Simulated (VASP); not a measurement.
# WTe2 monolayer: G0W0 gap of a sheet against vacuum, part 5 of 5

How does the G0W0 gap of a single sheet of WTe2 monolayer depend on the vacuum between its repeats?

VASP 6.6.1, plane waves and PAW; the level of theory is named at each step.

So far, quasiparticle gap on the mesh (eV): step 5 (G0W0, box 12 Å, bands in the sums 256) 1.72; step 8 (G0W0, box 13.5 Å, bands in the sums 288, height 13.5) 1.76; step 11 (G0W0, box 15 Å, bands in the sums 320, height 15) 1.80.

### 14. G0W0, box 19 Å, bands in the sums 408, height 19

This step: G0W0 on PBE, no spin polarisation; plane waves and PAW (W_sv_GW, Te_GW) (VASP 6.6.1).

File INCAR:

```
SYSTEM = Te2W
PREC = Accurate
ENCUT = 340
ISMEAR = 0
SIGMA = 0.01
LREAL = .FALSE.
GGA = PE
NBANDS = 408
LASPH = .TRUE.
ALGO = EVGW0
NELMGW = 1
ENCUTGW = 90
NOMEGA = 48
PRECFOCK = Fast
NBANDSGW = 24
LWAVE = .FALSE.
LCHARG = .FALSE.
```

File POSCAR:

```
Te2W
1.0
    3.5500000000      0.0000000000      0.0000000000
   -1.7750000000      3.0743901834      0.0000000000
    0.0000000000      0.0000000000     19.0000000000
W Te
1 2
Direct
    0.3333333333      0.6666666667      0.5000000000
    0.6666666667      0.3333333333      0.5953396663
    0.6666666667      0.3333333333      0.4046603337
```

File KPOINTS:

```
Automatic mesh
0
Gamma
9 9 1
0 0 0
```

The projector-augmented-wave data sets are W_sv_GW and Te_GW (PBE family, release 64).

Command:

```console
$ mpirun -np 8 vasp_std
```

What it wrote:

```text
[banner, memory and clock lines left out]
running    8 mpi-ranks, on    1 nodes
[...]
[... a notice as in an earlier step ...]

 [... a notice as in an earlier step ...]

 LDA part: xc-table for (Slater+PW92), standard interpolation
 found WAVECAR, reading the header
 POSCAR, INCAR and KPOINTS ok, starting setup
[...]
reading WAVECAR
 the WAVECAR file was read successfully
 initial charge from wavefunction
 available memory per node:    137.42 GB, setting MAXMEM to    140720

 The Fermi energy was updated, please check that it is located mid-gap
 values below the HOMO (VB) or above the LUMO (CB) will cause erroneous energies
 E-fermi :   0.5093

 calculate exact exchange contribution
 the WAVEDER file was read successfully
 [... a notice as in an earlier step ...]

energies w=
    0.000    0.000    1.069    0.000    2.135    0.000    3.192    0.000
    4.238    0.000    5.269    0.000    6.284    0.000    7.282    0.000
    8.262    0.000    9.224    0.000   10.170    0.000   11.100    0.000
[...]
total number of BLAS operations      16999.77 Gflops
NQ=   8    0.3333    0.1111    0.0000,
|.........|.........|.........|.........|.........|.........|.........|.........
 performed      15523000 updates of chi_q(r,r)
 total number of BLAS operations      20110.53 Gflops
NQ=   9    0.4444    0.1111    0.0000,
|.........|.........|.........|.........|.........|.........|.........|.........
 performed      17588000 updates of chi_q(r,r)
 total number of BLAS operations      22834.50 Gflops
NQ=  10    0.2222    0.2222    0.0000,
|.........|.........|.........|.........|.........|.........|.........|.........
 performed      19653000 updates of chi_q(r,r)
 total number of BLAS operations      25598.86 Gflops
NQ=  11    0.3333    0.2222    0.0000,
|.........|.........|.........|.........|.........|.........|.........|.........
 performed      22071000 updates of chi_q(r,r)
 total number of BLAS operations      28694.13 Gflops
NQ=  12    0.3333    0.3333    0.0000,
|.........|.........|.........|.........|.........|.........|.........|.........
 performed      23353000 updates of chi_q(r,r)
 total number of BLAS operations      30426.99 Gflops
 resolving degeneracies of screened two electron integrals

 calculate QP shifts <psi_nk| G(iteration)W_0 |psi_nk>: iteration 1
 entering main loop
```

Run time: 8.9 min. Hardware: 8 MPI ranks of Intel Xeon Platinum 8559C (Emerald Rapids), shared host; peak memory 4.8 GiB; 68 min of CPU time.

Parts of OUTCAR (step 14):

```text
 QP shifts <psi_nk| G(iteration)W_0 |psi_nk>: iteration 1
 for sc-GW calculations column KS-energies equals QP-energies in previous step
 and V_xc(KS)=  KS-energies - (<T + V_ion + V_H > + <T+V_H+V_ion>^1  + <V_x>^1)
 k-point   1 :       0.0000    0.0000    0.0000
  band No.  KS-energies  QP-energies   sigma(KS)   V_xc(KS)     V^pw_x(r,r')   Z            occupation Imag(sigma)
    ...
     10      -1.8520      -2.2488     -14.2334     -13.7089     -15.6779       0.7565       2.0000       0.3943
     11      -0.9402      -1.2296     -14.7558     -14.3764     -15.5173       0.7626       2.0000       0.2578
     12      -0.9402      -1.2296     -14.7558     -14.3764     -15.5173       0.7626       2.0000       0.2578
     13      -0.5485      -0.8888     -13.7347     -13.2873     -14.2681       0.7606       2.0000       0.2399
     14       3.0358       3.6540     -11.6192     -12.4118      -8.2967       0.7799       0.0000      -0.3841
     15       3.0358       3.6540     -11.6192     -12.4118      -8.2967       0.7799       0.0000      -0.3841
     16       3.3095       3.9323     -11.8347     -12.6353      -8.2913       0.7778       0.0000      -0.4659
     17       3.3095       3.9323     -11.8347     -12.6353      -8.2913       0.7778       0.0000      -0.4659
    ...

[... 1 part as in an earlier step ...]

[... 2 further parts left out ...]
[key lines of the parts left out:]
E-fermi :   0.5093
```

The gap is now 1.873 eV, +154 meV against the lowest cell. Of the change against the lowest cell, +0 meV is already in the starting gap. The sheet keeps a typed, unrelaxed lattice constant, and the Coulomb interaction between its repeats isn't cut. Spin-orbit coupling is left out. VASP warns that the automatic setting of its frequency mesh failed and advises more k points, so the value is in doubt.

### 15. Ground state with more vacuum, box 24 Å, height 24

This step: PBE, no spin polarisation; plane waves and PAW (W_sv_GW, Te_GW) (VASP 6.6.1).

The cell is made 24 Å high around the same sheet, and the chain is run again; the band count grows with the volume, so that the sums reach the same energy.

File INCAR:

```
SYSTEM = Te2W
PREC = Accurate
ENCUT = 340
EDIFF = 1E-08
NELM = 100
ISMEAR = 0
SIGMA = 0.01
LREAL = .FALSE.
ALGO = Normal
GGA = PE
NBANDS = 19
LASPH = .TRUE.
LORBIT = 11
LWAVE = .TRUE.
LCHARG = .FALSE.
KPAR = 8
```

File POSCAR:

```
Te2W
1.0
    3.5500000000      0.0000000000      0.0000000000
   -1.7750000000      3.0743901834      0.0000000000
    0.0000000000      0.0000000000     24.0000000000
W Te
1 2
Direct
    0.3333333333      0.6666666667      0.5000000000
    0.6666666667      0.3333333333      0.5754772358
    0.6666666667      0.3333333333      0.4245227642
```

KPOINTS is that of step 14.

Command:

```console
$ mpirun -np 8 vasp_std
```

What it wrote:

```text
[... set-up lines as in an earlier step ...]
 entering main loop
       N       E                     dE             d eps       ncg     rms          rms(c)
DAV:   1     0.219770096732E+03    0.21977E+03   -0.98442E+03   632   0.746E+02
DAV:   2    -0.525457835547E+01   -0.22502E+03   -0.22124E+03   744   0.239E+02
DAV:   3    -0.229166499794E+02   -0.17662E+02   -0.17541E+02   695   0.749E+01
DAV:   4    -0.233309094416E+02   -0.41426E+00   -0.41202E+00   712   0.121E+01
[...]
DAV:  25    -0.215107579647E+02   -0.82138E-07   -0.12013E-09   376   0.192E-04    0.754E-05
DAV:  26    -0.215107579819E+02   -0.17214E-07   -0.26725E-10   366   0.109E-04    0.187E-04
DAV:  27    -0.215107579918E+02   -0.98971E-08   -0.22759E-10   330   0.930E-05
   1 F= -.21510758E+02 E0= -.21510758E+02  d E =-.103646E-47
 writing wavefunctions
```

Elapsed: 21 s, on 8 MPI ranks; peak memory 2.6 GiB.

Parts of OUTCAR (step 15):

```text
  Total       -0.4291770     -0.4291770     -0.3858572      0.0000000      0.0000000      0.0000000
  in kB       -2.6251157     -2.6251157     -2.3601445      0.0000000      0.0000000      0.0000000
  external PRESSURE =      -2.5367920 kB  Pullay stress =       0.0000000 kB

 POSITION                                       TOTAL-FORCE (eV/Angst)
 -----------------------------------------------------------------------------------
     -0.00000      2.04959     12.00000         0.000000      0.000000     -0.000000
      1.77500      1.02480     13.81145        -0.000000     -0.000000      0.065798
      1.77500      1.02480     10.18855        -0.000000     -0.000000     -0.065798
 -----------------------------------------------------------------------------------
    total drift:                                0.000001     -0.000001     -0.000000

  FREE ENERGIE OF THE ION-ELECTRON SYSTEM (eV)
  ---------------------------------------------------
  free  energy   TOTEN  =       -21.5107579918 eV

  energy  without entropy=      -21.5107579918  energy(sigma->0) =      -21.51075799

[... 1 part as in an earlier step ...]

[... 2 further parts left out ...]
[key lines of the parts left out:]
E-fermi :  -0.8972
```

### 16. Empty bands, box 24 Å, height 24

The empty bands are made again, for the run that follows.

File INCAR:

```
SYSTEM = Te2W
PREC = Accurate
ENCUT = 340
ISMEAR = 0
SIGMA = 0.01
LREAL = .FALSE.
GGA = PE
NBANDS = 512
LASPH = .TRUE.
ALGO = Exact
NELM = 1
LWAVE = .TRUE.
LCHARG = .FALSE.
LOPTICS = .TRUE.
NEDOS = 1000
CSHIFT = 0.1
```

POSCAR is that of step 15.

KPOINTS is that of step 15.

Command:

```console
$ mpirun -np 8 vasp_std
```

What it wrote:

```text
[banner, memory and clock lines left out]
running    8 mpi-ranks, on    1 nodes
[...]
[... a notice as in an earlier step ...]

 LDA part: xc-table for (Slater+PW92), standard interpolation
 found WAVECAR, reading the header
  number of bands has changed, file:    19 present:   512
  trying to continue reading WAVECAR, but it might fail
 POSCAR, INCAR and KPOINTS ok, starting setup
[...]
reading WAVECAR
 random initialization beyond band           19
 the WAVECAR file was read successfully
 initial charge from wavefunction
 entering main loop
       N       E                     dE             d eps       ncg     rms          rms(c)
DIA:   1    -0.215107580099E+02   -0.21511E+02    0.00000E+00     0   0.000E+00
   1 F= -.21510758E+02 E0= -.21510758E+02  d E =-.696515-115
 writing wavefunctions
 optical routines
 imaginary and real dielectric function
 recalculating local potential from charge density
 direction            1
 direction            2
 direction            3
```

It took 2.4 min on 8 MPI ranks; peak memory 6 GiB.

OUTCAR, selected parts (step 16):

```text
  Total       -0.4292840     -0.4292840     -0.3861828      0.0000000      0.0000000      0.0000000
  in kB       -2.6257699     -2.6257699     -2.3621361      0.0000000      0.0000000      0.0000000
  external PRESSURE =      -2.5378919 kB  Pullay stress =       0.0000000 kB

 POSITION                                       TOTAL-FORCE (eV/Angst)
 -----------------------------------------------------------------------------------
     -0.00000      2.04959     12.00000        -0.000000     -0.000000      0.000000
      1.77500      1.02480     13.81145         0.000000      0.000000      0.065798
      1.77500      1.02480     10.18855         0.000000      0.000000     -0.065798
 -----------------------------------------------------------------------------------
    total drift:                                0.000001     -0.000001     -0.000000

  FREE ENERGIE OF THE ION-ELECTRON SYSTEM (eV)
  ---------------------------------------------------
  free  energy   TOTEN  =       -21.5107580099 eV

  energy  without entropy=      -21.5107580099  energy(sigma->0) =      -21.51075801

[... 1 part as in an earlier step ...]

[... 2 further parts left out ...]
[key lines of the parts left out:]
E-fermi :  -0.8378
```

WAVECAR now holds 512 bands for 26 electrons.

### 17. G0W0, box 24 Å, bands in the sums 512, height 24

This step: G0W0 on PBE, no spin polarisation; plane waves and PAW (W_sv_GW, Te_GW) (VASP 6.6.1).

File INCAR:

```
SYSTEM = Te2W
PREC = Accurate
ENCUT = 340
ISMEAR = 0
SIGMA = 0.01
LREAL = .FALSE.
GGA = PE
NBANDS = 512
LASPH = .TRUE.
ALGO = EVGW0
NELMGW = 1
ENCUTGW = 90
NOMEGA = 48
PRECFOCK = Fast
NBANDSGW = 24
LWAVE = .FALSE.
LCHARG = .FALSE.
```

POSCAR is that of step 16.

KPOINTS is that of step 16.

Command:

```console
$ mpirun -np 8 vasp_std
```

What it wrote:

```text
[banner, memory and clock lines left out]
running    8 mpi-ranks, on    1 nodes
[...]
[... a notice as in an earlier step ...]

 [... a notice as in an earlier step ...]

 LDA part: xc-table for (Slater+PW92), standard interpolation
 found WAVECAR, reading the header
 POSCAR, INCAR and KPOINTS ok, starting setup
[...]
reading WAVECAR
 the WAVECAR file was read successfully
 initial charge from wavefunction
 available memory per node:    139.09 GB, setting MAXMEM to    142424

 The Fermi energy was updated, please check that it is located mid-gap
 values below the HOMO (VB) or above the LUMO (CB) will cause erroneous energies
 E-fermi :  -0.4616

 calculate exact exchange contribution
 the WAVEDER file was read successfully
 [... a notice as in an earlier step ...]

energies w=
    0.000    0.000    1.070    0.000    2.136    0.000    3.194    0.000
    4.240    0.000    5.272    0.000    6.288    0.000    7.286    0.000
    8.266    0.000    9.229    0.000   10.175    0.000   11.105    0.000
[...]
total number of BLAS operations      34119.60 Gflops
NQ=   8    0.3333    0.1111    0.0000,
|.........|.........|.........|.........|.........|.........|.........|.........
 performed      19534000 updates of chi_q(r,r)
 total number of BLAS operations      40473.30 Gflops
NQ=   9    0.4444    0.1111    0.0000,
|.........|.........|.........|.........|.........|.........|.........|.........
 performed      22133000 updates of chi_q(r,r)
 total number of BLAS operations      45924.18 Gflops
NQ=  10    0.2222    0.2222    0.0000,
|.........|.........|.........|.........|.........|.........|.........|.........
 performed      24732000 updates of chi_q(r,r)
 total number of BLAS operations      51269.11 Gflops
NQ=  11    0.3333    0.2222    0.0000,
|.........|.........|.........|.........|.........|.........|.........|.........
 performed      27773000 updates of chi_q(r,r)
 total number of BLAS operations      57400.97 Gflops
NQ=  12    0.3333    0.3333    0.0000,
|.........|.........|.........|.........|.........|.........|.........|.........
 performed      29389000 updates of chi_q(r,r)
 total number of BLAS operations      60803.52 Gflops
 resolving degeneracies of screened two electron integrals

 calculate QP shifts <psi_nk| G(iteration)W_0 |psi_nk>: iteration 1
 entering main loop
```

Elapsed: 12 min, on 8 MPI ranks; peak memory 6.7 GiB; 1.5 h of CPU time.

Parts of OUTCAR (step 17):

```text
 QP shifts <psi_nk| G(iteration)W_0 |psi_nk>: iteration 1
 for sc-GW calculations column KS-energies equals QP-energies in previous step
 and V_xc(KS)=  KS-energies - (<T + V_ion + V_H > + <T+V_H+V_ion>^1  + <V_x>^1)
 k-point   1 :       0.0000    0.0000    0.0000
  band No.  KS-energies  QP-energies   sigma(KS)   V_xc(KS)     V^pw_x(r,r')   Z            occupation Imag(sigma)
    ...
     10      -2.8230      -3.2627     -14.2898     -13.7088     -15.6778       0.7569       2.0000       0.3929
     11      -1.9111      -2.2444     -14.8132     -14.3763     -15.5180       0.7630       2.0000       0.2566
     12      -1.9111      -2.2444     -14.8132     -14.3763     -15.5180       0.7630       2.0000       0.2566
     13      -1.5194      -1.9008     -13.7885     -13.2874     -14.2641       0.7610       2.0000       0.2382
     14       2.0649       2.7197     -11.5735     -12.4118      -8.2951       0.7811       0.0000      -0.3827
     15       2.0649       2.7197     -11.5735     -12.4118      -8.2951       0.7811       0.0000      -0.3827
     16       2.3385       2.9980     -11.7889     -12.6353      -8.2942       0.7791       0.0000      -0.4640
     17       2.3385       2.9980     -11.7889     -12.6353      -8.2942       0.7791       0.0000      -0.4640
    ...

[... 1 part as in an earlier step ...]

[... 2 further parts left out ...]
[key lines of the parts left out:]
E-fermi :  -0.4616
```

The gap is now 1.954 eV, +235 meV against the lowest cell. Of the change against the lowest cell, +0 meV is already in the starting gap. The sheet keeps a typed, unrelaxed lattice constant, and the Coulomb interaction between its repeats isn't cut. Spin-orbit coupling is left out. VASP warns that the automatic setting of its frequency mesh failed and advises more k points, so the value is in doubt.

### 18. Summary

This step: GW series: G0W0 on PBE; plane waves and PAW (VASP 6.6.1).

Derived from the runs above.

Gaps by cell height:

| cell height (Å) | bands | Kohn-Sham gap at PBE (eV) | quasiparticle gap (eV) | direct quasiparticle gap (eV) | cost (core minutes) |
| --- | --- | --- | --- | --- | --- |
| 12 | 256 | 1.073 | 1.719 | 1.719 | 31.08 |
| 13.5 | 288 | 1.073 | 1.76 | 1.76 | 30 |
| 15 | 320 | 1.073 | 1.796 | 1.796 | 36.4 |
| 19 | 408 | 1.073 | 1.873 | 1.873 | 79.75 |
| 24 | 512 | 1.073 | 1.954 | 1.954 | 117.8 |

### 19. Outcome

```
G0W0 on PBE, 256 bands, ENCUTGW 90 eV, NOMEGA 48, mesh 9×9×1 : 1.073 → 1.719 eV
```

**Reading.** G0W0 gives a quasiparticle gap of 1.719 eV on the mesh in the lowest cell, 0.65 eV over the PBE gap on the same mesh. On mesh and path the starting valence top lies at (0.333, 0.333) and the conduction bottom at (0.333, 0.333), so the starting gap is direct. Both points lie on the GW mesh. From a height of 12 to 24 Å the starting gap changes by +0 meV and the G0W0 gap by +235 meV: the repeated sheets screen one another through the long-range Coulomb interaction, which isn't cut here. A line against one over the height, fitted to all points, misses them by up to 10 meV and gives 2.18 eV at infinite height. Fitted without the tallest cell, the line predicts 1.926 eV for it, against 1.954 eV computed. The in-plane mesh is fixed, and for a sheet its error grows with the height, so the extrapolated value isn't the converged gap of the free sheet. Bands, response cutoff and mesh weren't tested for convergence. Spin-orbit coupling is left out; with W and Te in the cell it can split or shift band edges, by an amount that depends on which atoms form them and isn't tested here. VASP warned that the automatic setting of its frequency mesh failed, and advised more k points, in all GW runs. Those values are in doubt. Not tabulated here, as repeats of values shown or as unfit to read for their mesh, reference level or band range: pressures of a box with vacuum or a charge (ground state, ground state with more vacuum, relaxation); gaps (empty bands, relaxation); eps2 curves (empty bands); eps1 curves and static values (empty bands).

### A fault in the set-up: too few frequencies

One thing was left open. The log of the run of step 17 says:

```text
 -----------------------------------------------------------------------------
|                                                                             |
|           W    W    AA    RRRRR   N    N  II  N    N   GGGG   !!!           |
|           W    W   A  A   R    R  NN   N  II  NN   N  G    G  !!!           |
|           W    W  A    A  R    R  N N  N  II  N N  N  G       !!!           |
|           W WW W  AAAAAA  RRRRR   N  N N  II  N  N N  G  GGG   !            |
|           WW  WW  A    A  R   R   N   NN  II  N   NN  G    G                |
|           W    W  A    A  R    R  N    N  II  N    N   GGGG   !!!           |
|                                                                             |
|     Automatic setting of frequency mesh for GW failed. Frequency mesh       |
|     properly not suitable for determining QP energies. Consider             |
|     increasing number of kpoints.                                           |
|                                                                             |
 -----------------------------------------------------------------------------
```

With NOMEGA = 48 and the range left to VASP, the grid reaches 179 eV, and near 10 eV its points lie 0.95 eV apart. Its first step, 1.07 eV, is too large beside a starting gap of 1.07 eV. The warning suggests more k points, but the grid itself can be refined on the same mesh. A coarse grid also brings a wide broadening, because the default CSHIFT goes as OMEGAMAX/NOMEGA, and that shifts the quasiparticle levels.

The cure is more frequencies, with the end of the grid's dense part (OMEGAMAX) set by hand. CSHIFT is fixed as well, or the broadening would change with every grid. After a fresh ground state and empty bands, the GW step runs with these changes:

```diff
-NOMEGA = 48
+NOMEGA = 384
+MAXMEM = 1400
+OMEGAMAX = 30
+CSHIFT = 0.2
```

MAXMEM only caps each rank's memory. One finer run alone wouldn't show convergence, so it is part of a series:

| run | NOMEGA | OMEGAMAX (eV) | CSHIFT (eV) | spacing near 10 eV (eV) | grid warning | gap (eV) | wall time |
| --- | --- | --- | --- | --- | --- | --- | --- |
| first run | 48 | default | default | 0.95 | yes | 1.954 | 12 min |
| the same again | 48 | default | default | 0.95 | yes | 1.954 | 27 min |
| test | 192 | 30 | 0.4 | 0.29 | no | 1.697 | 14 min |
| test | 192 | 30 | 0.2 | 0.29 | no | 1.678 | 18 min |
| rerun | 384 | 30 | 0.2 | 0.15 | no | 1.672 | 19 min |

Doubling the grid from 192 to 384 points moves the gap by 6 meV, and the warning is gone. Halving the broadening from 0.4 to 0.2 eV moves it by 19 meV. So the frequency integration is now good to about 0.02 eV. The first run was on 8 MPI ranks of Intel Xeon Platinum 8559C (Emerald Rapids), shared host. The new runs used another build of VASP 6.6.1, on 16 MPI ranks of AMD EPYC (Zen 4) in a virtual machine, shared host.

Each of these GW runs was repeated in this way:

| run | first gap (eV) | rerun (eV) | change (eV) | NOMEGA | last doubling (eV) | wall time, on various hosts |
| --- | --- | --- | --- | --- | --- | --- |
| G0W0 on PBE, 256 bands, third cell vector 12.000 Å | 1.719 | 1.529 | -0.189 | 48 → 384 | -0.003 | 3.4 min (8 ranks) → 5.1 min (8 ranks) |
| G0W0 on PBE, 288 bands, third cell vector 13.500 Å | 1.760 | 1.551 | -0.209 | 48 → 384 | -0.001 | 3.3 min (8 ranks) → 5.1 min (8 ranks) |
| G0W0 on PBE, 320 bands, third cell vector 15.000 Å | 1.796 | 1.571 | -0.225 | 48 → 384 | -0.001 | 4 min (8 ranks) → 10 min (8 ranks) |
| G0W0 on PBE, 408 bands, third cell vector 19.000 Å (step 14) | 1.873 | 1.618 | -0.255 | 48 → 384 | -0.004 | 8.9 min (8 ranks) → 19 min (12 ranks) |
| G0W0 on PBE, 512 bands, third cell vector 24.000 Å (step 17) | 1.954 | 1.672 | -0.282 | 48 → 384 | -0.006 | 12 min (8 ranks) → 19 min (16 ranks) |

The coarse grids put every gap too high, by 0.19 to 0.28 eV. The reruns' values replace them. The error isn't the same in every run: differences between these gaps change by up to 0.09 eV, so comparisons between the runs should be read from the reruns too. Any other number above that rests on the quasiparticle levels is still that of the coarse grid. The reruns keep the bands, response cutoff and k mesh of the first, so they say nothing about convergence in those.

[Lines on the potential files, build, host, timing and source positions are cut from VASP's logs without a mark.]

[Logs are printed without paths, hosts, clocks, repeated set-up lines and the standing remarks that a program may print on its own settings, such as how far it seeks lower states.]

[Hosts, paths, dates, database ids (printed as entryN), source tags and the programs' standing remarks are cut or masked in the printed files.]

[Pressures printed for these runs are not shown converged in the cutoff: they can be off by several GPa and have the wrong sign.]

[In band tables of VASP the shares of atoms and orbitals are scaled to a sum of 1 inside the atoms' spheres.]
